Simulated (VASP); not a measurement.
# Fe in VASP: single point with LDA

Aim: the single point of Fe with LDA.

All numbers are computed with VASP 6.6.1; they aren't measurements. Logs are shortened: lines on timing, memory, paths and dates and some standing lists are left out, and cuts for length are marked.

### Step 1. The cell of the first run

The cell holds a slab with vacuum, 14 atoms: a = 4.059 Å, b = 4.059 Å, c = 26.770 Å, α = 90.00°, β = 90.00°, γ = 120.00°.

### Step 2. Single point, LDA, collinear spin, ferromagnetic start

INCAR reads:

```
PREC = Accurate
ENCUT = 520
EDIFF = 1E-6
ISMEAR = 1
SIGMA = 0.1
LREAL = F
LASPH = T
NELM = 150
ALGO = Normal
ISIF = 2
LWAVE = F
LCHARG = T
ISPIN = 2
MAGMOM = 2.5 2.5 2.5 2.5 2.5 2.5 2.5 2.5 2.5 2.5 2.5 2.5 2.5 2.5
LORBIT = 11
LMAXMIX = 4
LDIPOL = T
IDIPOL = 3
DIPOL = 0.5 0.5 0.500
LVHAR = T
LVACPOTAV = T
NBANDS = 73
KPAR = 4
```

KPOINTS reads:

```
Automatic mesh
0
Gamma
  12 12 1
```

POSCAR reads:

```
Fe
1.0
    4.0587929240      0.0000000000      0.0000000000
   -2.0293964620      3.5150177809      0.0000000000
    0.0000000000      0.0000000000     26.7704692717
Fe
14
Direct
    0.6666666667      0.3333333333      0.3172301817
    0.0000000000      0.0000000000      0.3433284714
    0.3333333333      0.6666666667      0.3662142593
    0.6666666667      0.3333333333      0.3994150068
    0.0000000000      0.0000000000      0.4280245536
    0.3333333333      0.6666666667      0.4563585207
    0.6666666667      0.3333333333      0.4845259038
    0.0000000000      0.0000000000      0.5154740962
    0.3333333333      0.6666666667      0.5436414783
    0.6666666667      0.3333333333      0.5719754424
    0.0000000000      0.0000000000      0.6005849888
    0.3333333333      0.6666666667      0.6337857351
    0.6666666667      0.3333333333      0.6566715212
    0.0000000000      0.0000000000      0.6827698127
```

Potentials or basis: VASP PAW LDA potentials, release 64 (Fe).

Run with:

```sh
cat potpaw_LDA.64/Fe/POTCAR > POTCAR
mpirun -np 4 vasp_std > vasp.out
```

OUTCAR:

```text
PREC = Accurate
   ENCUT = 520
   EDIFF = 1E-6
   ISMEAR = 1
   LREAL = F
   LASPH = T
   NELM = 150
   ISIF = 2
   ISPIN = 2
   LORBIT = 11

 ion  position               nearest neighbor table
   1  0.667  0.333  0.317-   4 2.20   2 2.45   2 2.45   2 2.45   3 2.69   3 2.69   3 2.69
   2  0.000  0.000  0.343-   5 2.27   3 2.42   3 2.42   3 2.42   1 2.45   1 2.45   1 2.45   4 2.78
                             4 2.78   4 2.78
   3  0.333  0.667  0.366-   6 2.41   2 2.42   2 2.42   2 2.42   4 2.51   4 2.51   4 2.51   1 2.69
                             1 2.69   1 2.69   5 2.87   5 2.87   5 2.87
   4  0.667  0.333  0.399-   1 2.20   7 2.28   5 2.47   5 2.47   5 2.47   3 2.51   3 2.51   3 2.51
                             2 2.78   2 2.78   2 2.78   6 2.80   6 2.80   6 2.80
   5  0.000  0.000  0.428-   2 2.27   8 2.34   6 2.46   6 2.46   6 2.46   4 2.47   4 2.47   4 2.47
                             7 2.79   7 2.79   7 2.79   3 2.87   3 2.87   3 2.87
   6  0.333  0.667  0.456-   9 2.34   3 2.41   7 2.46   7 2.46   7 2.46   5 2.46   5 2.46   5 2.46
                             4 2.80   4 2.80   4 2.80   8 2.83   8 2.83   8 2.83
   7  0.667  0.333  0.485-   4 2.28  10 2.34   6 2.46   6 2.46   6 2.46   8 2.49   8 2.49   8 2.49
                             5 2.79   5 2.79   5 2.79   9 2.83   9 2.83   9 2.83
   8  0.000  0.000  0.515-  11 2.28   5 2.34   9 2.46   9 2.46   9 2.46   7 2.49   7 2.49   7 2.49
                            10 2.79  10 2.79  10 2.79   6 2.83   6 2.83   6 2.83
   9  0.333  0.667  0.544-   6 2.34  12 2.41   8 2.46   8 2.46   8 2.46  10 2.46  10 2.46  10 2.46
                            11 2.80  11 2.80  11 2.80   7 2.83   7 2.83   7 2.83
  10  0.667  0.333  0.572-  13 2.27   7 2.34   9 2.46   9 2.46   9 2.46  11 2.47  11 2.47  11 2.47
                             8 2.79   8 2.79   8 2.79  12 2.87  12 2.87  12 2.87
  11  0.000  0.000  0.601-  14 2.20   8 2.28  10 2.47  10 2.47  10 2.47  12 2.51  12 2.51  12 2.51
                            13 2.78  13 2.78  13 2.78   9 2.80   9 2.80   9 2.80
  12  0.333  0.667  0.634-   9 2.41  13 2.42  13 2.42  13 2.42  11 2.51  11 2.51  11 2.51  14 2.69
                            14 2.69  14 2.69  10 2.87  10 2.87  10 2.87
  13  0.667  0.333  0.657-  10 2.27  12 2.42  12 2.42  12 2.42  14 2.45  14 2.45  14 2.45  11 2.78
                            11 2.78  11 2.78
  14  0.000  0.000  0.683-  11 2.20  13 2.45  13 2.45  13 2.45  12 2.69  12 2.69  12 2.69

  LATTYP: Found a hexagonal cell.
 ALAT       =     4.0587929240
 C/A-ratio  =     6.5956725985

  Lattice vectors:

 A1 = (   4.0587929240,   0.0000000000,   0.0000000000)
 A2 = (  -2.0293964620,   3.5150177809,   0.0000000000)
 A3 = (   0.0000000000,   0.0000000000,  26.7704692717)

Analysis of symmetry for initial positions (statically):
=====================================================================
 Subroutine PRICEL returns:
 Original cell was already a primitive cell.

 Routine SETGRP: Setting up the symmetry group for a
 hexagonal supercell.

 Subroutine GETGRP returns: Found 12 space group operations
 (whereof  6 operations were pure point group operations)
 out of a pool of 24 trial point group operations.

The static configuration has the point symmetry C_3v.
 The point group associated with its full space group is D_3d.

Analysis of symmetry for dynamics (positions and initial velocities):
=====================================================================
 Subroutine PRICEL returns:
 Original cell was already a primitive cell.

 Routine SETGRP: Setting up the symmetry group for a
 hexagonal supercell.

 Subroutine GETGRP returns: Found 12 space group operations
 (whereof  6 operations were pure point group operations)
 out of a pool of 24 trial point group operations.

The dynamic configuration has the point symmetry C_3v.
 The point group associated with its full space group is D_3d.

Analysis of structural, dynamic, and magnetic symmetry:
=====================================================================
 Subroutine PRICEL returns:
 Original cell was already a primitive cell.

 Routine SETGRP: Setting up the symmetry group for a
 hexagonal supercell.

 Subroutine GETGRP returns: Found 12 space group operations
 (whereof  6 operations were pure point group operations)
 out of a pool of 24 trial point group operations.

The overall configuration has the point symmetry C_3v.
 The point group associated with its full space group is D_3d.

 Subroutine INISYM returns: Found 12 space group operations
 (whereof  6 operations are pure point group operations),
 and found     1 'primitive' translations

[... 129 lines left out ...]
   IALGO  =     38    algorithm
   IMIX   =      4    mixing-type and parameters
     AMIX     =   0.40;   BMIX     =  1.00
     AMIX_MAG =   1.60;   BMIX_MAG =  1.00
  volume/ion in A,a.u.               =      27.28       184.10
  Fermi-wavevector in a.u.,A,eV,Ry     =   1.087646  2.055352 16.095321  1.182973
  Thomas-Fermi vector in A             =   2.223809
   LORBIT       =     11    0 simple, 1 ext, 2 COOP (PROOUT), +10 PAW based schemes
   GGA     = CA    functional components
   LHFCALC =     F    Hartree Fock is set to
   AEXX    =    0.0000 exact exchange contribution
   IVDW    =     0    specifies the selected vdW correction
   LEPSILON=     F    determine dielectric tensor
   LRPA    =     F    only Hartree local field effects (RPA)
 spin polarized calculation
 Methfessel and Paxton  Order N= 1 SIGMA  =   0.10
  energy-cutoff  :      520.00
  volume of cell :      381.93
 maximum number of plane-waves:     10339
   NGX = 15   NGY = 15   NGZ = 99

 number of electron     112.0000090 magnetization      30.7953687

 dipolmoment           0.000000      0.000000      0.000003 electrons x Angstroem

 Free energy of the ion-electron system (eV)
  ---------------------------------------------------
  ext. energy  EPLUGINS =         0.00000000
  ---------------------------------------------------
  free energy    TOTEN  =      -122.40980109 eV

  energy without entropy =     -122.40996200  energy(sigma->0) =     -122.40985473

 E-fermi :  -0.0991     XC(G=0):  -6.3244

 val. band max:       -0.0997113069   @ k =   0.2500   0.1667   0.0000
 cond. band min:      -0.0925456042   @ k =   0.0833   0.0000   0.0000
 fundamental gap:      0.0071657027
 Fermi energy:        -0.0990813339

 spin component 1

 k-point     1 :       0.0000    0.0000    0.0000
  band No.  band energies     occupation
      1      -8.5283      1.00000
      2      -7.7238      1.00000
      3      -6.4913      1.00000
      4      -5.0994      1.00000
      5      -4.9500      1.00000
      6      -4.9500      1.00000
[... 1338 lines left out ...]
     67      -0.4193      1.00003
     68      -0.2869      1.01161
 Fermi energy:        -0.0990813339

 spin component 2

 k-point     1 :       0.0000    0.0000    0.0000
  band No.  band energies     occupation
      1      -8.1418      1.00000
      2      -7.3061      1.00000
      3      -6.0267      1.00000
      4      -4.5313      1.00000
      5      -3.4363      1.00000
      6      -3.4363      1.00000
[... 1338 lines left out ...]
     67       1.6525     -0.00000
     68       1.7873     -0.00000
 [bands above 68 left out]

------------------------ aborting loop because EDIFF is reached ----------------------------------------

  FORCE on cell =-STRESS in cart. coord.  units (eV):
  Direction    XX          YY          ZZ          XY          YZ          ZX
  --------------------------------------------------------------------------------------
  -------------------------------------------------------------------------------------
  Total      -19.1615450    -19.1615450     -1.5743772      0.0000000     -0.0000000     -0.0000000
  in kB      -80.3823506    -80.3823506     -6.6044851      0.0000000     -0.0000000     -0.0000000
  external PRESSURE =     -55.7897288 kB  Pullay stress =       0.0000000 kB

 VOLUME and BASIS-vectors are now :
 -----------------------------------------------------------------------------
  energy-cutoff  :      520.00
  volume of cell :      381.93
      direct lattice vectors                 reciprocal lattice vectors
     4.058792924  0.000000000  0.000000000     0.246378669  0.142246791  0.000000000
    -2.029396462  3.515017781  0.000000000     0.000000000  0.284493582  0.000000000
     0.000000000  0.000000000 26.770469272     0.000000000  0.000000000  0.037354594

 POSITION                                       TOTAL-FORCE (eV/Angst)
 -----------------------------------------------------------------------------------
      2.02940      1.17167      8.49240         0.000000      0.000000      0.089585
      0.00000      0.00000      9.19106         0.000000      0.000000      0.036011
     -0.00000      2.34335      9.80373         0.000000      0.000000      0.048759
      2.02940      1.17167     10.69253        -0.000000      0.000000     -0.009584
      0.00000      0.00000     11.45842        -0.000000     -0.000000     -0.031901
     -0.00000      2.34335     12.21693         0.000000      0.000000     -0.025799
      2.02940      1.17167     12.97099         0.000000     -0.000000      0.351927
      0.00000      0.00000     13.79948        -0.000000      0.000000     -0.351927
     -0.00000      2.34335     14.55354        -0.000000     -0.000000      0.025799
      2.02940      1.17167     15.31205         0.000000      0.000000      0.031901
      0.00000      0.00000     16.07794         0.000000     -0.000000      0.009584
     -0.00000      2.34335     16.96674         0.000000      0.000000     -0.048759
      2.02940      1.17167     17.57940        -0.000000     -0.000000     -0.036011
      0.00000      0.00000     18.27807        -0.000000      0.000000     -0.089585
 -----------------------------------------------------------------------------------
    total drift:                               -0.000000      0.000000      0.000372

  FREE ENERGIE OF THE ION-ELECTRON SYSTEM (eV)
  ---------------------------------------------------
  free  energy   TOTEN  =      -122.4098010935 eV

  energy  without entropy=     -122.4099619968  energy(sigma->0) =     -122.40985473

 vacuum level on the upper side and lower side of the slab         4.274         4.274

 total charge

# of ion       s       p       d       tot
------------------------------------------
    1        0.488   0.317   6.266   7.071
    2        0.508   0.467   6.324   7.298
    3        0.486   0.503   6.237   7.226
    4        0.508   0.572   6.324   7.404
    5        0.504   0.559   6.296   7.359
    6        0.493   0.552   6.274   7.319
    7        0.502   0.557   6.290   7.350
    8        0.502   0.557   6.290   7.350
    9        0.493   0.552   6.274   7.319
   10        0.504   0.559   6.296   7.359
   11        0.508   0.572   6.324   7.404
   12        0.486   0.503   6.237   7.226
   13        0.508   0.467   6.324   7.298
   14        0.488   0.317   6.266   7.071
--------------------------------------------------
tot          6.979   7.051  88.023 102.053

 magnetization (x)

# of ion       s       p       d       tot
------------------------------------------
    1        0.005   0.012   2.602   2.619
    2       -0.010  -0.007   2.092   2.075
    3       -0.006  -0.027   2.330   2.297
    4       -0.012  -0.033   2.029   1.985
    5       -0.009  -0.032   2.135   2.094
    6       -0.012  -0.033   2.069   2.025
    7       -0.009  -0.027   1.989   1.953
    8       -0.009  -0.027   1.989   1.953
    9       -0.012  -0.033   2.069   2.025
   10       -0.009  -0.032   2.135   2.094
   11       -0.012  -0.033   2.029   1.985
   12       -0.006  -0.027   2.330   2.297
   13       -0.010  -0.007   2.092   2.075
   14        0.005   0.012   2.602   2.619
--------------------------------------------------
tot         -0.103  -0.292  30.493  30.097
```

Wall time 26 min (4 MPI ranks of Intel Xeon Platinum 8259CL at 2.50GHz (Skylake/Cascade Lake), shared host); peak memory 0.84 GiB.

What came out:

```
Free energy                                           : -122.4098 eV
Largest force                                         : 0.352 eV/Å
Net moment                                            : 30.80 μB per cell
Site moments                                          : Fe +2.62, +2.08, +2.30, +1.99, +2.09, +2.02, +1.95 (equal values listed once) μB
Valence electrons inside the program's atomic spheres : Fe 7.07, 7.30, 7.23, 7.40, 7.36, 7.32, 7.35 (equal values listed once)
```

Forces in eV/Å, atoms in the order of the input:
```
Fe   0.000  0.000  0.090
Fe   0.000  0.000  0.036
Fe   0.000  0.000  0.049
Fe   0.000  0.000 -0.010
Fe   0.000  0.000 -0.032
Fe   0.000  0.000 -0.026
Fe   0.000  0.000  0.352
Fe   0.000  0.000 -0.352
Fe   0.000  0.000  0.026
Fe   0.000  0.000  0.032
Fe   0.000  0.000  0.010
Fe   0.000  0.000 -0.049
Fe   0.000  0.000 -0.036
Fe   0.000  0.000 -0.090
```

Caveat: the highest band isn't always empty, so the run may have too few bands.

A closer look at the VASP input:

The output of the VASP run above holds a warning:

```
Your highest band is occupied at some k-points! Unless you are
performing a calculation for an insulator or semiconductor, without
unoccupied bands, you have included TOO FEW BANDS!! Please increase
the parameter NBANDS in file INCAR to ensure that the highest band
is unoccupied at all k-points. It is always recommended to include
a few unoccupied bands to accelerate the convergence of
molecular-dynamics runs (even for insulators or semiconductors),
since the presence of unoccupied bands improves wavefunction
prediction and helps to suppress 'band-crossings'.
```

With 73 bands the highest one wasn't always empty. A run without an empty band can't tell whether further states should be occupied, and if they should, its results are off.

The run was repeated with this line in the INCAR, and nothing else changed:

```
NBANDS = 103
```

The warning no longer appears.

|  | first run | second run |
| --- | --- | --- |
| energy per atom, σ → 0 (eV) | -8.7436 | -8.7436 |
| pressure (GPa) | -5.58 | -5.59 |
| size of the cell's net moment (μB) | 30.80 | 30.78 |
| largest force on an atom (eV/Å) | 0.352 | 0.352 |

Here the values hardly move, which could only be known by checking.

Both runs used VASP 6.6.1, the later one in a build with local bug fixes. The second took 3.1 h on one core of an Intel Xeon Platinum 8375C, on a shared host.
